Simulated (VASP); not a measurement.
# GaN (Fm-3m) in VASP: settings compared

Aim: see how the results for GaN move with the level of theory and the settings. Levels: LDA, PBE. Tasks: G0W0 quasiparticle levels.

Everything below comes from runs of VASP 6.6.1. Logs are shortened: lines on timing, memory, paths and dates and some standing lists are left out, and cuts for length are marked.

## 1. The cell of the first run

The structure is cubic, space group Fm-3m (No. 225). Conventional cell: a = 4.217 Å, b = 4.217 Å, c = 4.217 Å, α = 90.00°, β = 90.00°, γ = 90.00°. Within 2.8 Å of Ga (site symmetry m-3m) lie 6 N at 2.11 Å. N (site symmetry m-3m) has 6 Ga at 2.11 Å within 2.8 Å.

## 2. G0W0 quasiparticle levels, LDA

Contents of POSCAR:

```
GaN
1.0
    0.0000000000      2.1085153689      2.1085153689
    2.1085153689      0.0000000000      2.1085153689
    2.1085153689      2.1085153689      0.0000000000
Ga N
1 1
Direct
    0.5000000000      0.5000000000      0.5000000000
    0.0000000000      0.0000000000      0.0000000000
```

Contents of INCAR.step1:

```
SYSTEM = GaN
ALGO = Normal
EDIFF = 1E-8
ENCUT = 500
GGA = CA
ISMEAR = 0
LASPH = .True.
LCHARG = .False.
LREAL = .False.
LWAVE = .True.
NELM = 60
PREC = Accurate
SIGMA = 0.01
```

Contents of INCAR.step2:

```
SYSTEM = GaN
ALGO = Exact
EDIFF = 1E-8
ENCUT = 500
GGA = CA
ISMEAR = 0
ISTART = 1
LASPH = .True.
LCHARG = .False.
LOPTICS = .True.
LREAL = .False.
LWAVE = .True.
NBANDS = 58
NELM = 1
PREC = Accurate
SIGMA = 0.01
```

Contents of INCAR.step3:

```
SYSTEM = GaN
ALGO = EVGW0
EDIFF = 1E-8
ENCUT = 500
ENCUTGW = 60.0
GGA = CA
ISMEAR = 0
ISTART = 1
LASPH = .True.
LCHARG = .False.
LREAL = .False.
LWAVE = .False.
NBANDS = 58
NBANDSGW = 17
NELMGW = 1
NOMEGA = 48
PREC = Accurate
PRECFOCK = Fast
SIGMA = 0.01
```

Contents of KPOINTS:

```
k-points
0
Gamma
  4 4 4
  0 0 0
```

Potentials or basis: VASP PAW LDA potentials, release 64 (Ga_d_GW, N_GW).

Run with:

```console
cat potpaw_LDA.64/Ga_d_GW/POTCAR potpaw_LDA.64/N_GW/POTCAR > POTCAR
cp INCAR.step1 INCAR
mpirun -np 1 vasp_std > vasp.out
cp INCAR.step2 INCAR
mpirun -np 1 vasp_std > vasp.out
cp INCAR.step3 INCAR
mpirun -np 1 vasp_std > vasp.out
```

OUTCAR:

```text
SYSTEM = GaN
   EDIFF = 1E-8
   ENCUT = 500
   ENCUTGW = 60.0
   GGA = CA
   ISMEAR = 0
   ISTART = 1
   LASPH = .True.
   LREAL = .False.
   NELMGW = 1
   PREC = Accurate
   PRECFOCK = Fast

 ion  position               nearest neighbor table
   1  0.500  0.500  0.500-   2 2.11   2 2.11   2 2.11   2 2.11   2 2.11   2 2.11
   2  0.000  0.000  0.000-   1 2.11   1 2.11   1 2.11   1 2.11   1 2.11   1 2.11

  LATTYP: Found a face centered cubic cell.
 ALAT       =     4.2170307378

  Lattice vectors:

 A1 = (   0.0000000000,   2.1085153689,   2.1085153689)
 A2 = (   2.1085153689,   0.0000000000,   2.1085153689)
 A3 = (   2.1085153689,   2.1085153689,   0.0000000000)

Analysis of symmetry for initial positions (statically):
=====================================================================
 Subroutine PRICEL returns:
 Original cell was already a primitive cell.

 Routine SETGRP: Setting up the symmetry group for a
 face centered cubic supercell.

 Subroutine GETGRP returns: Found 48 space group operations
 (whereof 48 operations were pure point group operations)
 out of a pool of 48 trial point group operations.

The static configuration has the point symmetry O_h .

Analysis of symmetry for dynamics (positions and initial velocities):
=====================================================================
 Subroutine PRICEL returns:
 Original cell was already a primitive cell.

 Routine SETGRP: Setting up the symmetry group for a
 face centered cubic supercell.

 Subroutine GETGRP returns: Found 48 space group operations
 (whereof 48 operations were pure point group operations)
 out of a pool of 48 trial point group operations.

The dynamic configuration has the point symmetry O_h .

 Subroutine INISYM returns: Found 48 space group operations
 (whereof 48 operations are pure point group operations),
 and found     1 'primitive' translations

----------------------------------------------------------------------------------------

                                     Primitive cell

  volume of cell :      18.7482

  direct lattice vectors                    reciprocal lattice vectors
     0.000000000  2.108515369  2.108515369    -0.237133676  0.237133676  0.237133676
     2.108515369  0.000000000  2.108515369     0.237133676 -0.237133676  0.237133676
     2.108515369  2.108515369  0.000000000     0.237133676  0.237133676 -0.237133676

  length of vectors
     2.981891031  2.981891031  2.981891031     0.410727575  0.410727575  0.410727575

  position of ions in fractional coordinates (direct lattice)
     0.500000000  0.500000000  0.500000000
     0.000000000  0.000000000  0.000000000

  ion indices of the primitive-cell ions
   primitive index   ion index
                 1           1
                 2           2

----------------------------------------------------------------------------------------

 KPOINTS: k-points

Automatic generation of k-mesh.
 Grid dimensions read from file:
 generate k-points for:    4    4    4

 Generating k-lattice:

  Cartesian coordinates                     Fractional coordinates (reciprocal lattice)
    -0.059283419  0.059283419  0.059283419     0.250000000  0.000000000  0.000000000
     0.059283419 -0.059283419  0.059283419     0.000000000  0.250000000  0.000000000
     0.059283419  0.059283419 -0.059283419     0.000000000  0.000000000  0.250000000

  Length of vectors
     0.102681894  0.102681894  0.102681894

  Shift w.r.t. Gamma in fractional coordinates (k-lattice)
     0.000000000  0.000000000  0.000000000

 Subroutine IBZKPT returns following result:
 ===========================================

 Found      8 irreducible k-points:

 Following reciprocal coordinates:
            Coordinates               Weight
  0.000000  0.000000  0.000000      1.000000
  0.250000  0.000000  0.000000      8.000000
  0.500000  0.000000  0.000000      4.000000
  0.250000  0.250000  0.000000      6.000000
  0.500000  0.250000  0.000000     24.000000
 -0.250000  0.250000  0.000000     12.000000
  0.500000  0.500000  0.000000      3.000000
 -0.250000  0.500000  0.250000      6.000000
   k-points           NKPTS =      8   k-points in BZ     NKDIM =     64   number of bands    NBANDS=     58
   number of dos      NEDOS =    301   number of ions     NIONS =      2
   total plane-waves  NPLWV =  13824
   dimension x,y,z NGX =    24 NGY =   24 NGZ =   24
   dimension x,y,z NGXF=    48 NGYF=   48 NGZF=   48
   ions per type =               1   1
   NGX,Y,Z   is equivalent  to a cutoff of  13.38, 13.38, 13.38 a.u.
   NGXF,Y,Z  is equivalent  to a cutoff of  26.76, 26.76, 26.76 a.u.
 SYSTEM =  GaN
   PREC   = accura    normal or accurate (medium, high low for compatibility)
   ISTART =      1    job   : 0-new  1-cont  2-samecut
   ICHARG =      0    charge: 1-file 2-atom 10-const
   ISPIN  =      1    spin polarized calculation?
   LNONCOLLINEAR =      F non collinear calculations
   LSORBIT =      F    spin-orbit coupling
   LASPH  =      T    aspherical Exc in radial PAW
   ENCUT  =  500.0 eV  36.75 Ry    6.06 a.u.   5.44  5.44  5.44*2*pi/ulx,y,z
   NELM   =     60;   NELMIN=  2; NELMDL=  0     # of ELM steps
   EDIFF  = 0.1E-07   stopping-criterion for ELM
   LREAL  =      F    real-space projection
   EDIFFG = 0.1E-06   stopping-criterion for IOM
   NSW    =      0    number of steps for IOM
   IBRION =     -1    ionic relax: 0-MD 1-quasi-New 2-CG
   NFREE  =      0    steps in history (QN), initial steepest desc. (CG)
   ISIF   =      0    stress and relaxation
   ISYM   =      3    0-nonsym 1-usesym 2-fastsym
   POTIM  = 0.5000    time-step for ionic-motion
   TEBEG  =    0.0;   TEEND  =   0.0 temperature during run
   PSTRESS=    0.0 pullay stress
   NELECT =      18.0000    total number of electrons
   NUPDOWN=      -1.0000    fix difference up-down
   EMIN   =  10.00;   EMAX   =-10.00  energy-range for DOS
   EFERMI =   0.00;   METHOD = LEGACY
   ISMEAR =     0;   SIGMA  =   0.01  broadening in eV -4-tet -1-fermi 0-gaus
   EFERMI_NEDOS =   21; number of points for ismear=-14 and -15
   IALGO  =     38    algorithm
   IMIX   =      4    mixing-type and parameters
     AMIX     =   0.40;   BMIX     =  1.00
     AMIX_MAG =   1.60;   BMIX_MAG =  1.00
  volume/ion in A,a.u.               =       9.37        63.26
  Fermi-wavevector in a.u.,A,eV,Ry     =   1.615024  3.051952 35.488097  2.608302
  Thomas-Fermi vector in A             =   2.709838
   LORBIT       =      0    0 simple, 1 ext, 2 COOP (PROOUT), +10 PAW based schemes
   GGA     = CA    functional components
   LHFCALC =     T    Hartree Fock is set to
   PRECFOCK=fast      Normal, Fast or Accurate (Low or Medium for compatibility)
   ENCUT4O =  -1.0   cutoff for four orbital integrals eV
   NKREDX  =     1    reduce k-point grid by
   NKREDY  =     1    reduce k-point grid by
   NKREDZ  =     1    reduce k-point grid by
   AEXX    =    1.0000 exact exchange contribution
   HFSCREEN=    0.0000 screening length (either q_TF or 0.3 A-1)
   HFSCREENC=   0.0000 screening length for correlation (either q_TF or 0.3 A-1)
   ENCUTFOCK=  -1.0 apply spherical cutoff to Coloumb kernel
   IVDW    =     0    specifies the selected vdW correction
   LEPSILON=     F    determine dielectric tensor
   LRPA    =     F    only Hartree local field effects (RPA)
   LRPAFORCE           =     F    calculate RPA forces
   ENCUTGW             =  60.0    cutoff for response function in eV
   ENCUTGWSOFT         =  48.0    soft cutoff for Coulomb kernel in GW response function in eV
   ENCUTLF             =  -1.0    cutoff for local field effects
   NELMGW              =     1    number of iterations in solving QP/BSE equation
   NELMHF              =     1    number of iterations in the inner HF iteration
   NKREDLFX            =     1    NKREDLFY  =   1   NKREDLFZ  =   1
 non-spin polarized calculation
 Gauss-broadening in eV      SIGMA  =   0.01
  energy-cutoff  :      500.00
  volume of cell :       18.75
 maximum number of plane-waves:       531
 NGX is ok and might be reduce to    24
  NGX = 12; NGY = 12; NGZ = 12
   NGX = 11   NGY = 11   NGZ = 11
 maximum number of plane-waves:        22
 NGX is ok and might be reduce to    10

 QP shifts <psi_nk| G(iteration)W_0 |psi_nk>: iteration 1
 for sc-GW calculations column KS-energies equals QP-energies in previous step
 and V_xc(KS)=  KS-energies - (<T + V_ion + V_H > + <T+V_H+V_ion>^1  + <V_x>^1)

 k-point   1 :       0.0000    0.0000    0.0000
  band No.  KS-energies  QP-energies   sigma(KS)   V_xc(KS)     V^pw_x(r,r')   Z            occupation Imag(sigma)

      1      -9.6906     -10.3819     -15.5214     -14.5560     -24.1874       0.7160       2.0000       1.3975
      2      -6.6885     -10.3406     -26.7647     -21.8099     -34.9189       0.7371       2.0000       0.2480
      3      -6.6885     -10.3406     -26.7647     -21.8099     -34.9189       0.7371       2.0000       0.2480
      4      -6.6885     -10.3406     -26.7647     -21.8099     -34.9189       0.7371       2.0000       0.2480
      5      -6.5873     -10.3761     -27.1327     -22.0059     -35.4103       0.7390       2.0000       0.3049
      6      -6.5873     -10.3761     -27.1327     -22.0059     -35.4103       0.7390       2.0000       0.3049
[... 9 lines left out ...]
     16      23.1315      24.5410     -11.5540     -13.3847      -4.5569       0.7699       0.0000      -0.5590
     17      23.5301      24.0545      -9.1216      -9.7880      -2.5508       0.7871       0.0000      -0.3558

 k-point   2 :       0.2500    0.0000    0.0000
  band No.  KS-energies  QP-energies   sigma(KS)   V_xc(KS)     V^pw_x(r,r')   Z            occupation Imag(sigma)

      1      -8.5008      -9.1806     -15.8921     -14.9300     -24.3365       0.7066       2.0000       1.2431
      2      -6.7289     -10.3990     -26.7823     -21.7980     -35.0467       0.7364       2.0000       0.2987
      3      -6.7289     -10.3990     -26.7823     -21.7980     -35.0467       0.7364       2.0000       0.2987
      4      -6.7222     -10.3048     -26.5004     -21.6373     -34.6558       0.7367       2.0000       0.2679
      5      -6.5572     -10.2835     -27.0250     -21.9845     -35.2284       0.7393       2.0000       0.2661
      6      -6.5572     -10.2835     -27.0250     -21.9845     -35.2284       0.7393       2.0000       0.2661
[... 9 lines left out ...]
     16      25.1938      26.0794     -11.7694     -12.8804      -5.5522       0.7972       0.0000      -0.4496
     17      32.1466      33.1227     -10.3948     -11.6045      -3.2319       0.8069       0.0000      -0.9901

 k-point   3 :       0.5000    0.0000    0.0000
  band No.  KS-energies  QP-energies   sigma(KS)   V_xc(KS)     V^pw_x(r,r')   Z            occupation Imag(sigma)
[... 85 lines left out ...]
      1      -8.2648     -10.6217     -22.5744     -19.2497     -31.3520       0.7089       2.0000       0.6495
      2      -6.8735     -10.4467     -26.3931     -21.5319     -34.5272       0.7350       2.0000       0.2556
      3      -6.4735     -10.2832     -27.2839     -22.1249     -35.5690       0.7385       2.0000       0.3028
      4      -6.3999     -10.1274     -27.1764     -22.1348     -35.3437       0.7393       2.0000       0.2432
      5      -6.3999     -10.1274     -27.1764     -22.1348     -35.3437       0.7393       2.0000       0.2432
      6      -3.3303      -5.3573     -22.3947     -19.6756     -30.0208       0.7455       2.0000       0.5398
[... 9 lines left out ...]
     16      34.8558      36.3559     -13.2996     -15.0768      -6.6107       0.8441       0.0000      -1.2613
     17      36.7943      38.1196      -9.7789     -11.4078      -2.7111       0.8136       0.0000      -1.0801

 k-point   8 :      -0.2500    0.5000    0.2500
  band No.  KS-energies  QP-energies   sigma(KS)   V_xc(KS)     V^pw_x(r,r')   Z            occupation Imag(sigma)

      1      -7.9359     -10.4360     -23.0702     -19.5682     -31.7700       0.7139       2.0000       0.6089
      2      -6.6806     -10.2948     -26.6155     -21.7129     -34.7599       0.7372       2.0000       0.2585
      3      -6.6806     -10.2948     -26.6155     -21.7129     -34.7599       0.7372       2.0000       0.2585
      4      -6.6596     -10.3479     -26.8758     -21.8635     -35.2012       0.7359       2.0000       0.3259
      5      -6.3998     -10.1291     -27.1775     -22.1350     -35.3457       0.7396       2.0000       0.2427
      6      -3.5365      -5.4546     -22.1008     -19.5154     -29.8414       0.7419       2.0000       0.5660
[... 9 lines left out ...]
     16      34.7766      36.2797     -13.0285     -14.8060      -5.9374       0.8456       0.0000      -1.4709
     17      37.1124      38.9293     -12.6252     -14.8254      -4.6706       0.8258       0.0000      -1.8662
```

Run time: 22 s. Hardware: 1 thread of Intel Xeon 6975P-C, shared host; peak memory 0.18 GiB.

What came out:

```
Band gap on the k mesh, mean-field level : 0.54 eV, indirect (least direct gap 2.88 eV)
Quasiparticle gap                        : 1.56 eV
Least direct quasiparticle gap           : 3.51 eV
```

Mean-field levels at points of the mesh, in eV from the valence-band top:
| k point | band 7 | band 8 | band 9 | band 10 | band 11 | band 12 |
| --- | --- | --- | --- | --- | --- | --- |
| (0.00, 0.00, 0.00) | -0.36 | -0.36 | -0.36 | 2.52 | 14.67 | 14.67 |
| (0.50, 0.00, 0.00) | -8.28 | 0.00 | 0.00 | 4.80 | 9.01 | 9.01 |
| (0.50, 0.50, 0.00) | -7.11 | -2.95 | -2.95 | 0.54 | 7.83 | 12.01 |

Caveat: the k points lie up to 0.65 Å⁻¹ apart; screening cutoff and mesh are small and nothing is extrapolated, so the quasiparticle values aren't converged. A k mesh can miss the band edges.

## 3. G0W0 quasiparticle levels, PBE

POSCAR is that of step 2.

Contents of INCAR.step1:

```
ALGO = Normal
EDIFF = 1E-8
ENCUT = 500
GGA = PE
ISMEAR = 0
LASPH = True
LCHARG = False
LREAL = False
LWAVE = True
NELM = 60
PREC = Accurate
SIGMA = 0.01
```

Contents of INCAR.step2:

```
ALGO = Exact
EDIFF = 1E-8
ENCUT = 500
GGA = PE
ISMEAR = 0
ISTART = 1
LASPH = True
LCHARG = False
LOPTICS = True
LREAL = False
LWAVE = True
NBANDS = 39
NELM = 1
PREC = Accurate
SIGMA = 0.01
```

Contents of INCAR.step3:

```
ALGO = EVGW0
EDIFF = 1E-8
ENCUT = 500
ENCUTGW = 60
GGA = PE
ISMEAR = 0
ISTART = 1
LASPH = True
LCHARG = False
LREAL = False
LWAVE = False
NBANDS = 39
NBANDSGW = 17
NELMGW = 1
NOMEGA = 48
PREC = Accurate
PRECFOCK = Fast
SIGMA = 0.01
```

Contents of KPOINTS:

```
k-points
0
Gamma
  4 4 4
```

Potentials or basis: VASP PAW PBE potentials, release 64 (Ga_d_GW, N_GW).

Run with:

```console
cat potpaw_PBE.64/Ga_d_GW/POTCAR potpaw_PBE.64/N_GW/POTCAR > POTCAR
cp INCAR.step1 INCAR
mpirun -np 1 vasp_std > vasp.out
cp INCAR.step2 INCAR
mpirun -np 1 vasp_std > vasp.out
cp INCAR.step3 INCAR
mpirun -np 1 vasp_std > vasp.out
```

OUTCAR:

```text
EDIFF = 1E-8
   ENCUT = 500
   ENCUTGW = 60
   GGA = PE
   ISMEAR = 0
   ISTART = 1
   LASPH = True
   LREAL = False
   NELMGW = 1
   PREC = Accurate
   PRECFOCK = Fast

 ion  position               nearest neighbor table
   1  0.500  0.500  0.500-   2 2.11   2 2.11   2 2.11   2 2.11   2 2.11   2 2.11
   2  0.000  0.000  0.000-   1 2.11   1 2.11   1 2.11   1 2.11   1 2.11   1 2.11

  LATTYP: Found a face centered cubic cell.
 ALAT       =     4.2170307378

  Lattice vectors:

 A1 = (   0.0000000000,   2.1085153689,   2.1085153689)
 A2 = (   2.1085153689,   0.0000000000,   2.1085153689)
 A3 = (   2.1085153689,   2.1085153689,   0.0000000000)

Analysis of symmetry for initial positions (statically):
=====================================================================
 Subroutine PRICEL returns:
 Original cell was already a primitive cell.

[... 126 lines left out ...]
  Fermi-wavevector in a.u.,A,eV,Ry     =   1.615024  3.051952 35.488097  2.608302
  Thomas-Fermi vector in A             =   2.709838
   LORBIT       =      0    0 simple, 1 ext, 2 COOP (PROOUT), +10 PAW based schemes
   GGA     = PE    functional components
   LHFCALC =     T    Hartree Fock is set to
   PRECFOCK=fast      Normal, Fast or Accurate (Low or Medium for compatibility)
   ENCUT4O =  -1.0   cutoff for four orbital integrals eV
   NKREDX  =     1    reduce k-point grid by
   NKREDY  =     1    reduce k-point grid by
   NKREDZ  =     1    reduce k-point grid by
   AEXX    =    1.0000 exact exchange contribution
   HFSCREEN=    0.0000 screening length (either q_TF or 0.3 A-1)
   HFSCREENC=   0.0000 screening length for correlation (either q_TF or 0.3 A-1)
   ENCUTFOCK=  -1.0 apply spherical cutoff to Coloumb kernel
   IVDW    =     0    specifies the selected vdW correction
   LEPSILON=     F    determine dielectric tensor
   LRPA    =     F    only Hartree local field effects (RPA)
   LRPAFORCE           =     F    calculate RPA forces
   ENCUTGW             =  60.0    cutoff for response function in eV
   ENCUTGWSOFT         =  48.0    soft cutoff for Coulomb kernel in GW response function in eV
   ENCUTLF             =  -1.0    cutoff for local field effects
   NELMGW              =     1    number of iterations in solving QP/BSE equation
   NELMHF              =     1    number of iterations in the inner HF iteration
   NKREDLFX            =     1    NKREDLFY  =   1   NKREDLFZ  =   1
 non-spin polarized calculation
 Gauss-broadening in eV      SIGMA  =   0.01
  energy-cutoff  :      500.00
  volume of cell :       18.75
 maximum number of plane-waves:       531
 NGX is ok and might be reduce to    24
  NGX = 12; NGY = 12; NGZ = 12
   NGX = 11   NGY = 11   NGZ = 11
 maximum number of plane-waves:        22
 NGX is ok and might be reduce to    10

 QP shifts <psi_nk| G(iteration)W_0 |psi_nk>: iteration 1
 for sc-GW calculations column KS-energies equals QP-energies in previous step
 and V_xc(KS)=  KS-energies - (<T + V_ion + V_H > + <T+V_H+V_ion>^1  + <V_x>^1)

 k-point   1 :       0.0000    0.0000    0.0000
  band No.  KS-energies  QP-energies   sigma(KS)   V_xc(KS)     V^pw_x(r,r')   Z            occupation Imag(sigma)

      1      -9.5544     -10.3342     -15.6132     -14.5245     -24.3765       0.7163       2.0000       1.4123
      2      -6.3393     -10.1942     -26.8759     -21.6467     -34.9668       0.7372       2.0000       0.2456
      3      -6.3393     -10.1942     -26.8759     -21.6467     -34.9668       0.7372       2.0000       0.2456
      4      -6.3393     -10.1942     -26.8759     -21.6467     -34.9668       0.7372       2.0000       0.2456
      5      -6.2413     -10.2264     -27.2432     -21.8506     -35.4549       0.7390       2.0000       0.2995
      6      -6.2413     -10.2264     -27.2432     -21.8506     -35.4549       0.7390       2.0000       0.2995
[... 143 lines left out ...]
      3      -6.3318     -10.1504     -26.7254     -21.5467     -34.8067       0.7374       2.0000       0.2559
      4      -6.3150     -10.1996     -26.9824     -21.7032     -35.2414       0.7358       2.0000       0.3209
      5      -6.0538      -9.9798     -27.2882     -21.9805     -35.3906       0.7397       2.0000       0.2398
      6      -3.4507      -5.4770     -22.5646     -19.8340     -30.3625       0.7420       2.0000       0.5555
[... 9 lines left out ...]
     16      35.0817      36.5550     -12.6750     -14.4328      -5.9185       0.8381       0.0000      -1.4759
     17      37.5524      39.2556     -12.2359     -14.2965      -4.6380       0.8266       0.0000      -1.8820
```

It took 29 s on 1 thread of Intel Xeon Platinum 8559C (Emerald Rapids), shared host; peak memory 0.18 GiB.

Results:

```yaml
Band_gap_on_the_k_mesh_mean-field_level: 0.72 eV, indirect (least direct gap 2.80 eV)
Quasiparticle_gap: 1.58 eV
Least_direct_quasiparticle_gap: 3.53 eV
```

Caveat: the k points lie up to 0.65 Å⁻¹ apart; screening cutoff and mesh are small and nothing is extrapolated, so the quasiparticle values aren't converged. A k mesh can miss the band edges.

(Continued in part 2 of 2.)

A second look at the settings:

The output of some of the VASP runs behind these results holds a warning:

```
Automatic setting of frequency mesh for GW failed. Frequency mesh
properly not suitable for determining QP energies. Consider
increasing number of kpoints.
```

The frequency grid is too coarse. The warning speaks of k-points, but it appears when OMEGAMAX/NOMEGA is more than about half the Kohn–Sham gap, and a denser frequency grid ends it on the same k mesh.

The runs in the next table were repeated with the change shown and all else as before, and then once more to test whether that is enough. The warning no longer appears. No other runs are compared here.

| run | change | quantity | first run | second run | third run |
| --- | --- | --- | --- | --- | --- |
| GaN, LDA, 4×4×4 mesh | NOMEGA 48 → 128, OMEGAMAX default → 30, then NOMEGA 224 | quasiparticle gap (eV) | 1.56 | 1.57 | 1.56 |
| GaN, PBE, 4×4×4 mesh | NOMEGA 48 → 96, OMEGAMAX default → 30, then NOMEGA 192 | quasiparticle gap (eV) | 1.58 | 1.59 | 1.56 |

The first change moves the values by up to 0.01 eV, and the next by up to 0.03 eV, which is a guide to the uncertainty that this setting still leaves. The k mesh, the bands and the response cutoff are unchanged, so this says nothing about their convergence.

All runs used VASP 6.6.1, the later ones in a build with local bug fixes that don't change this comparison. The second runs took 19 s to 31 s each on one core of an Intel Xeon, on a shared host.
